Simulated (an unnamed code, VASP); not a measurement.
MgO2 in VASP and in the unnamed code

```
CELL_PARAMETERS angstrom
4.84083 0.00000 0.00000
0.00000 4.84083 0.00000
0.00000 0.00000 4.84083
ATOMIC_POSITIONS crystal
Mg 0.00000 0.50000 0.50000
Mg 0.50000 0.50000 0.00000
Mg 0.50000 0.00000 0.50000
Mg 0.00000 0.00000 0.00000
O 0.41163 0.08837 0.91163
O 0.08837 0.91163 0.41163
O 0.91163 0.41163 0.08837
O 0.58837 0.58837 0.58837
O 0.41163 0.41163 0.41163
O 0.08837 0.58837 0.91163
O 0.91163 0.08837 0.58837
O 0.58837 0.91163 0.08837
```

Alike in both runs: functional PBEsol; k mesh 6 × 6 × 6; no spin polarisation.

The unnamed code relaxed the structure, and its values are those at the end. VASP's run is a single point on that final structure, the one shown.

|  | VASP | unnamed code |
| --- | --- | --- |
| version | VASP 6.6.1 | unnamed code |
| potentials or method | VASP PAW PBE potentials, release 64 (Mg_sv, O), cutoff 600 eV | scalar-relativistic, plane waves, PAW |
| occupations | gaussian, width 0.01 eV | fixed |
| valence electrons in the cell | 88 | 88 |

The unnamed code gave:

- gap on the k mesh at the Fermi level (eV): 3.97
- least direct gap on the mesh (eV): 4.10
- rms of the force components (eV/Å): 0.000

Question: Which values does VASP return?

Answer: gap on the k mesh at the Fermi level (eV): 3.95; least direct gap on the mesh (eV): 4.07; rms of the force components (eV/Å): 0.073.

VASP's potentials were made for PBE, not for PBEsol.

Noted on VASP's run: the cutoff is short for stress, so the pressure is rough.

Checking the settings:

A setting needs another look in the VASP run above. ENCUT = 600 eV leaves little margin over the default cutoff (ENMAX) of the Mg_sv potential. An incomplete basis shows most in the stress, where it acts as a false pressure (Pulay stress), and so also in a relaxed cell. The usual choice for stresses is about 1.3 times the largest ENMAX.

So the calculation was run again with this line in the INCAR, all else as before:

```
ENCUT = 650
```

|  | first run | second run |
| --- | --- | --- |
| pressure (GPa) | 0.17 | -0.11 |
| gap on the k mesh (eV) | 3.95 | 3.95 |
| largest force on an atom (eV/Å) | 0.155 | 0.146 |

With the change the pressure falls by 0.28 GPa. As far as this setting goes, the second run's values are the better ones. The other settings and the input cell are as before, and weren't tested.

Both runs used VASP 6.6.1, the later one in a build with local bug fixes that don't change this comparison.

Launch commands:

- VASP: `mpirun -np 1 vasp_std > vasp.out`
- unnamed code: `dft run input.yaml --threads 4 --pin off --max-ram 12288MiB --backend cpu --events-out ev --progress --plain --runs-dir out`
